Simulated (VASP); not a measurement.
# WS2 in VASP: G0W0 quasiparticle levels with PBE

Aim: the G0W0 quasiparticle levels of WS2 with PBE.

Everything below comes from runs of VASP 6.6.1. Logs are shortened: lines on timing, memory, paths and dates and some standing lists are left out, and cuts for length are marked.

**1. The cell of the first run**

The cell holds a slab with vacuum, 3 atoms: a = 3.170 Å, b = 3.170 Å, c = 16.926 Å, α = 90.00°, β = 90.00°, γ = 120.00°.

**2. G0W0 quasiparticle levels, PBE**

File POSCAR:

```
WS2
1.0
    3.1697138094      0.0000000000      0.0000000000
   -1.5848569047      2.7450526817      0.0000000000
    0.0000000000      0.0000000000     16.9263324982
W S
1 2
Direct
    0.3333333333      0.6666666667      0.0000000000
    0.6666666667      0.3333333333      0.9076850002
    0.6666666667      0.3333333333      0.0923149998
```

File INCAR.step1:

```
SYSTEM = WS2
  PREC = Accurate
  ENCUT = 500
  EDIFF = 1E-8
  ISMEAR = 0
  SIGMA = 0.01
  LREAL = .False.
  LASPH = .True.
  NELM = 100
  ALGO = Normal
  LWAVE = .True.
  LCHARG = .False.
  GGA = PE
```

File INCAR.step2:

```
SYSTEM = WS2
  PREC = Accurate
  ENCUT = 500
  EDIFF = 1E-8
  ISMEAR = 0
  SIGMA = 0.01
  LREAL = .False.
  LASPH = .True.
  NELM = 1
  ALGO = Exact
  LWAVE = .True.
  LCHARG = .False.
  GGA = PE
  NBANDS = 452
  LOPTICS = .True.
  ISTART = 1
```

File INCAR.step3:

```
SYSTEM = WS2
  PREC = Accurate
  ENCUT = 500
  EDIFF = 1E-8
  ISMEAR = 0
  SIGMA = 0.01
  LREAL = .False.
  LASPH = .True.
  ALGO = EVGW0
  LWAVE = .False.
  LCHARG = .False.
  GGA = PE
  NELMGW = 1
  NBANDS = 452
  ENCUTGW = 120.0
  NOMEGA = 48
  PRECFOCK = Fast
  ISTART = 1
  NBANDSGW = 21
```

File KPOINTS:

```
Automatic mesh
0
Gamma
  6 6 2
  0 0 0
```

Potentials or basis: VASP PAW PBE potentials, release 64 (W_sv_GW, S_GW).

The run is started by

```console
cat potpaw_PBE.64/W_sv_GW/POTCAR potpaw_PBE.64/S_GW/POTCAR > POTCAR
cp INCAR.step1 INCAR
mpirun -np 1 vasp_std > vasp.out
cp INCAR.step2 INCAR
mpirun -np 1 vasp_std > vasp.out
cp INCAR.step3 INCAR
mpirun -np 1 vasp_std > vasp.out
```

OUTCAR:

```text
SYSTEM = WS2
   PREC = Accurate
   ENCUT = 500
   EDIFF = 1E-8
   ISMEAR = 0
   LREAL = .False.
   LASPH = .True.
   GGA = PE
   NELMGW = 1
   ENCUTGW = 120.0
   PRECFOCK = Fast
   ISTART = 1

 ion  position               nearest neighbor table
   1  0.333  0.667  0.000-   2 2.41   3 2.41   2 2.41   3 2.41   2 2.41   3 2.41
   2  0.667  0.333  0.908-   1 2.41   1 2.41   1 2.41
   3  0.667  0.333  0.092-   1 2.41   1 2.41   1 2.41

  LATTYP: Found a hexagonal cell.
 ALAT       =     3.1697138094
 C/A-ratio  =     5.3400191677

  Lattice vectors:

 A1 = (   3.1697138094,   0.0000000000,   0.0000000000)
 A2 = (  -1.5848569047,   2.7450526817,   0.0000000000)
 A3 = (   0.0000000000,   0.0000000000,  16.9263324982)

Analysis of symmetry for initial positions (statically):
=====================================================================
 Subroutine PRICEL returns:
 Original cell was already a primitive cell.

 Routine SETGRP: Setting up the symmetry group for a
 hexagonal supercell.

 Subroutine GETGRP returns: Found 12 space group operations
 (whereof 12 operations were pure point group operations)
 out of a pool of 24 trial point group operations.

The static configuration has the point symmetry D_3h.

Analysis of symmetry for dynamics (positions and initial velocities):
=====================================================================
 Subroutine PRICEL returns:
 Original cell was already a primitive cell.

 Routine SETGRP: Setting up the symmetry group for a
 hexagonal supercell.

 Subroutine GETGRP returns: Found 12 space group operations
 (whereof 12 operations were pure point group operations)
 out of a pool of 24 trial point group operations.

The dynamic configuration has the point symmetry D_3h.

 Subroutine INISYM returns: Found 12 space group operations
 (whereof 12 operations are pure point group operations),
 and found     1 'primitive' translations

----------------------------------------------------------------------------------------

                                     Primitive cell

  volume of cell :     147.2766

  direct lattice vectors                    reciprocal lattice vectors
     3.169713809  0.000000000  0.000000000     0.315485896  0.182145867  0.000000000
    -1.584856905  2.745052682  0.000000000     0.000000000  0.364291734  0.000000000
     0.000000000  0.000000000 16.926332498     0.000000000  0.000000000  0.059079544

  length of vectors
     3.169713809  3.169713809 16.926332498     0.364291734  0.364291734  0.059079544

  position of ions in fractional coordinates (direct lattice)
     0.333333333  0.666666667  0.000000000
     0.666666667  0.333333333  0.907685000
     0.666666667  0.333333333  0.092315000

  ion indices of the primitive-cell ions
   primitive index   ion index
                 1           1
                 2           2
                 3           3

----------------------------------------------------------------------------------------

 KPOINTS: Automatic mesh

Automatic generation of k-mesh.
 Grid dimensions read from file:
 generate k-points for:    6    6    2

 Generating k-lattice:

  Cartesian coordinates                     Fractional coordinates (reciprocal lattice)
     0.052580983  0.030357644  0.000000000     0.166666667  0.000000000  0.000000000
     0.000000000  0.060715289  0.000000000     0.000000000  0.166666667  0.000000000
     0.000000000  0.000000000  0.029539772     0.000000000  0.000000000  0.500000000

  Length of vectors
     0.060715289  0.060715289  0.029539772

  Shift w.r.t. Gamma in fractional coordinates (k-lattice)
     0.000000000  0.000000000  0.000000000

 Subroutine IBZKPT returns following result:
 ===========================================

 Found     14 irreducible k-points:

 Following reciprocal coordinates:
            Coordinates               Weight
  0.000000  0.000000  0.000000      1.000000
  0.166667 -0.000000  0.000000      6.000000
  0.333333 -0.000000  0.000000      6.000000
  0.500000 -0.000000  0.000000      3.000000
  0.166667  0.166667  0.000000      6.000000
  0.333333  0.166667  0.000000     12.000000
  0.333333  0.333333  0.000000      2.000000
  0.000000  0.000000  0.500000      1.000000
  0.166667 -0.000000  0.500000      6.000000
  0.333333 -0.000000  0.500000      6.000000
  0.500000 -0.000000  0.500000      3.000000
  0.166667  0.166667  0.500000      6.000000
  0.333333  0.166667  0.500000     12.000000
  0.333333  0.333333  0.500000      2.000000
   k-points           NKPTS =     14   k-points in BZ     NKDIM =     72   number of bands    NBANDS=    452
   number of dos      NEDOS =    301   number of ions     NIONS =      3
   total plane-waves  NPLWV =  72576
   dimension x,y,z NGX =    24 NGY =   24 NGZ =  126
   dimension x,y,z NGXF=    48 NGYF=   48 NGZF=  252
   ions per type =               1   2
   NGX,Y,Z   is equivalent  to a cutoff of  12.59, 12.59, 12.38 a.u.
   NGXF,Y,Z  is equivalent  to a cutoff of  25.18, 25.18, 24.75 a.u.
 SYSTEM =  WS2
   PREC   = accura    normal or accurate (medium, high low for compatibility)
   ISTART =      1    job   : 0-new  1-cont  2-samecut
   ICHARG =      0    charge: 1-file 2-atom 10-const
   ISPIN  =      1    spin polarized calculation?
   LNONCOLLINEAR =      F non collinear calculations
   LSORBIT =      F    spin-orbit coupling
   LASPH  =      T    aspherical Exc in radial PAW
   ENCUT  =  500.0 eV  36.75 Ry    6.06 a.u.   5.78  5.78 30.86*2*pi/ulx,y,z
   NELM   =     60;   NELMIN=  2; NELMDL=  0     # of ELM steps
   EDIFF  = 0.1E-07   stopping-criterion for ELM
   LREAL  =      F    real-space projection
   EDIFFG = 0.1E-06   stopping-criterion for IOM
   NSW    =      0    number of steps for IOM
   IBRION =     -1    ionic relax: 0-MD 1-quasi-New 2-CG
   NFREE  =      0    steps in history (QN), initial steepest desc. (CG)
   ISIF   =      0    stress and relaxation
   ISYM   =      3    0-nonsym 1-usesym 2-fastsym
   POTIM  = 0.5000    time-step for ionic-motion
   TEBEG  =    0.0;   TEEND  =   0.0 temperature during run
   PSTRESS=    0.0 pullay stress
   NELECT =      26.0000    total number of electrons
   NUPDOWN=      -1.0000    fix difference up-down
   EMIN   =  10.00;   EMAX   =-10.00  energy-range for DOS
   EFERMI =   0.00;   METHOD = LEGACY
   ISMEAR =     0;   SIGMA  =   0.01  broadening in eV -4-tet -1-fermi 0-gaus
   EFERMI_NEDOS =   21; number of points for ismear=-14 and -15
   IALGO  =     38    algorithm
   IMIX   =      4    mixing-type and parameters
     AMIX     =   0.40;   BMIX     =  1.00
     AMIX_MAG =   1.60;   BMIX_MAG =  1.00
  volume/ion in A,a.u.               =      49.09       331.29
  Fermi-wavevector in a.u.,A,eV,Ry     =   0.918378  1.735483 11.475397  0.843418
  Thomas-Fermi vector in A             =   2.043453
   LORBIT       =      0    0 simple, 1 ext, 2 COOP (PROOUT), +10 PAW based schemes
   GGA     = PE    functional components
   LHFCALC =     T    Hartree Fock is set to
   PRECFOCK=fast      Normal, Fast or Accurate (Low or Medium for compatibility)
   ENCUT4O =  -1.0   cutoff for four orbital integrals eV
   NKREDX  =     1    reduce k-point grid by
   NKREDY  =     1    reduce k-point grid by
   NKREDZ  =     1    reduce k-point grid by
   AEXX    =    1.0000 exact exchange contribution
   HFSCREEN=    0.0000 screening length (either q_TF or 0.3 A-1)
   HFSCREENC=   0.0000 screening length for correlation (either q_TF or 0.3 A-1)
   ENCUTFOCK=  -1.0 apply spherical cutoff to Coloumb kernel
   IVDW    =     0    specifies the selected vdW correction
   LEPSILON=     F    determine dielectric tensor
   LRPA    =     F    only Hartree local field effects (RPA)
   LRPAFORCE           =     F    calculate RPA forces
   ENCUTGW             = 120.0    cutoff for response function in eV
   ENCUTGWSOFT         =  96.0    soft cutoff for Coulomb kernel in GW response function in eV
   ENCUTLF             =  -1.0    cutoff for local field effects
   NELMGW              =     1    number of iterations in solving QP/BSE equation
   NELMHF              =     1    number of iterations in the inner HF iteration
   NKREDLFX            =     1    NKREDLFY  =   1   NKREDLFZ  =   1
 non-spin polarized calculation
 Gauss-broadening in eV      SIGMA  =   0.01
  energy-cutoff  :      500.00
  volume of cell :      147.28
 maximum number of plane-waves:      3768
 NGX is ok and might be reduce to    24
  NGX = 14; NGY = 14; NGZ = 80
   NGX = 11   NGY = 11   NGZ = 61
 maximum number of plane-waves:       454
 NGX is ok and might be reduce to    14

 QP shifts <psi_nk| G(iteration)W_0 |psi_nk>: iteration 1
 for sc-GW calculations column KS-energies equals QP-energies in previous step
 and V_xc(KS)=  KS-energies - (<T + V_ion + V_H > + <T+V_H+V_ion>^1  + <V_x>^1)

 k-point   1 :       0.0000    0.0000    0.0000
  band No.  KS-energies  QP-energies   sigma(KS)   V_xc(KS)     V^pw_x(r,r')   Z            occupation Imag(sigma)

      1     -75.0529     -76.1857     -24.5170     -22.6453     -38.6895       0.6052       2.0000       2.7199
      2     -39.3052     -40.7728     -23.4968     -21.3811     -31.8920       0.6937       2.0000       1.5595
      3     -39.1388     -40.5379     -23.5652     -21.5423     -31.7869       0.6916       2.0000       1.2968
      4     -39.1388     -40.5379     -23.5652     -21.5423     -31.7869       0.6916       2.0000       1.2968
      5     -15.8777     -16.8963     -14.8917     -13.4938     -21.7868       0.7287       2.0000       1.9399
      6     -14.2011     -15.2450     -15.2095     -13.7763     -21.5528       0.7284       2.0000       1.6756
[... 13 lines left out ...]
     20       4.5425       4.8004      -6.8468      -7.1434      -3.9565       0.8696       0.0000      -0.2153
     21       5.6575       5.4395      -2.9853      -2.7469      -1.2395       0.9146       0.0000      -0.1638

 k-point   2 :       0.1667   -0.0000    0.0000
  band No.  KS-energies  QP-energies   sigma(KS)   V_xc(KS)     V^pw_x(r,r')   Z            occupation Imag(sigma)

      1     -75.0485     -76.1845     -24.5204     -22.6483     -38.6869       0.6068       2.0000       2.7150
      2     -39.2891     -40.7563     -23.5112     -21.3961     -31.8913       0.6937       2.0000       1.5337
      3     -39.2274     -40.6309     -23.5031     -21.4713     -31.8074       0.6908       2.0000       1.3843
      4     -39.1595     -40.5605     -23.5528     -21.5272     -31.7930       0.6917       2.0000       1.3136
      5     -15.4297     -16.4435     -15.0217     -13.6273     -21.7449       0.7270       2.0000       1.8346
      6     -14.0400     -15.0665     -15.2748     -13.8643     -21.5768       0.7278       2.0000       1.6399
[... 13 lines left out ...]
     20       5.8222       6.0267      -6.3448      -6.5785      -3.4867       0.8751       0.0000      -0.2640
     21       6.5007       6.8471      -7.0266      -7.4272      -3.8611       0.8649       0.0000      -0.3003

 k-point   3 :       0.3333   -0.0000    0.0000
  band No.  KS-energies  QP-energies   sigma(KS)   V_xc(KS)     V^pw_x(r,r')   Z            occupation Imag(sigma)

      1     -75.0397     -76.1803     -24.5271     -22.6545     -38.6818       0.6091       2.0000       2.7054
      2     -39.4009     -40.8145     -23.3818     -21.3361     -31.8506       0.6910       2.0000       1.5538
      3     -39.2566     -40.7244     -23.5404     -21.4265     -31.8865       0.6943       2.0000       1.4814
      4     -39.2005     -40.6032     -23.5260     -21.4975     -31.8055       0.6915       2.0000       1.3468
      5     -14.3797     -15.3760     -15.3675     -13.9965     -21.7087       0.7267       2.0000       1.6131
      6     -13.6725     -14.6577     -15.4492     -14.0942     -21.6577       0.7271       2.0000       1.5606
[... 13 lines left out ...]
     20       6.2492       6.6415      -6.5414      -6.9935      -3.5067       0.8676       0.0000      -0.3499
     21       7.3401       7.1867      -4.0640      -3.8948      -1.9549       0.9068       0.0000      -0.2365
[... 229 lines left out ...]
      1     -75.0352     -76.1811     -24.5302     -22.6574     -38.6792       0.6118       2.0000       2.7008
      2     -39.4424     -40.8583     -23.3529     -21.3055     -31.8587       0.6916       2.0000       1.5911
      3     -39.2657     -40.6717     -23.4831     -21.4463     -31.8225       0.6903       2.0000       1.4099
      4     -39.2404     -40.7107     -23.5555     -21.4417     -31.8851       0.6956       2.0000       1.4557
      5     -13.7415     -14.7194     -15.6310     -14.2872     -21.7501       0.7277       2.0000       1.4841
      6     -13.4378     -14.3990     -15.5786     -14.2570     -21.7279       0.7272       2.0000       1.5112
[... 13 lines left out ...]
     20       7.3869       7.8250      -6.2244      -6.7337      -3.0171       0.8601       0.0000      -0.3513
     21       8.1861       8.8985      -8.4141      -9.2557      -4.4724       0.8464       0.0000      -0.5175

 k-point  14 :       0.3333    0.3333    0.5000
  band No.  KS-energies  QP-energies   sigma(KS)   V_xc(KS)     V^pw_x(r,r')   Z            occupation Imag(sigma)

      1     -75.0330     -76.1801     -24.5316     -22.6580     -38.6779       0.6123       2.0000       2.6986
      2     -39.3983     -40.8068     -23.3756     -21.3414     -31.8139       0.6924       2.0000       1.5406
      3     -39.3633     -40.7816     -23.4258     -21.3685     -31.8763       0.6894       2.0000       1.5117
      4     -39.2322     -40.7041     -23.5631     -21.4494     -31.8842       0.6964       2.0000       1.4430
      5     -13.3953     -14.3633     -15.7930     -14.4662     -21.7899       0.7296       2.0000       1.4152
      6     -13.2895     -14.2376     -15.6672     -14.3644     -21.7798       0.7278       2.0000       1.4807
[... 13 lines left out ...]
     20       8.2561       8.8499      -7.2894      -7.9963      -3.4344       0.8399       0.0000      -0.4305
     21       9.3119      10.1158      -8.8112      -9.7681      -4.6240       0.8401       0.0000      -0.5802
```

It took 1.5 h on 1 thread of Intel Xeon Platinum 8488C (Sapphire Rapids), shared host; peak memory 4.4 GiB.

What came out:

| Property | Result |
| --- | --- |
| Quasiparticle gap | 3.13 eV |
| Least direct quasiparticle gap | 3.13 eV |
| Band gap of the starting levels on the mesh | 1.85 eV |
| Least direct gap of the starting levels on the mesh | 1.85 eV |

Caveat: the k points lie up to 0.38 Å⁻¹ apart; screening cutoff and mesh are small and nothing is extrapolated, so the quasiparticle values aren't converged; spin-orbit coupling is left out, which moves the levels of the heavy elements.

A closer look at the VASP input:

There is a warning in the output of the VASP run above:

```
Automatic setting of frequency mesh for GW failed. Frequency mesh
properly not suitable for determining QP energies. Consider
increasing number of kpoints.
```

The frequency grid, with NOMEGA = 48 and OMEGAMAX left to VASP, is too coarse for a Kohn–Sham gap of 1.85 eV. By default VASP stretches the grid to reach the deepest valence level, and W_sv_GW holds deep semicore states, so few points are left for the transitions near the gap. The warning speaks of k-points, but it appears when OMEGAMAX/NOMEGA is more than about half the Kohn–Sham gap, and a denser frequency grid ends it on the same k mesh.

The run was repeated with these lines in the INCAR, all else as before:

```
NOMEGA = 96
OMEGAMAX = 30
```

The warning no longer appears. A third run, with NOMEGA = 192, tests whether that is enough.

|  | first run | second run | third run |
| --- | --- | --- | --- |
| quasiparticle gap (eV) | 3.13 | 2.88 | 2.86 |

The coarse grid made the gap 0.25 eV wider than the second run's. Refining further moves it by only 0.02 eV, so about 2.86 eV is the value to keep from these settings. The k mesh, the bands and the response cutoff are unchanged, so this says nothing about their convergence.

All runs used VASP 6.6.1, the later ones in a build with local bug fixes that don't change this comparison. The second took 82 min on one core of an Intel Xeon 6975P-C, on a shared host.
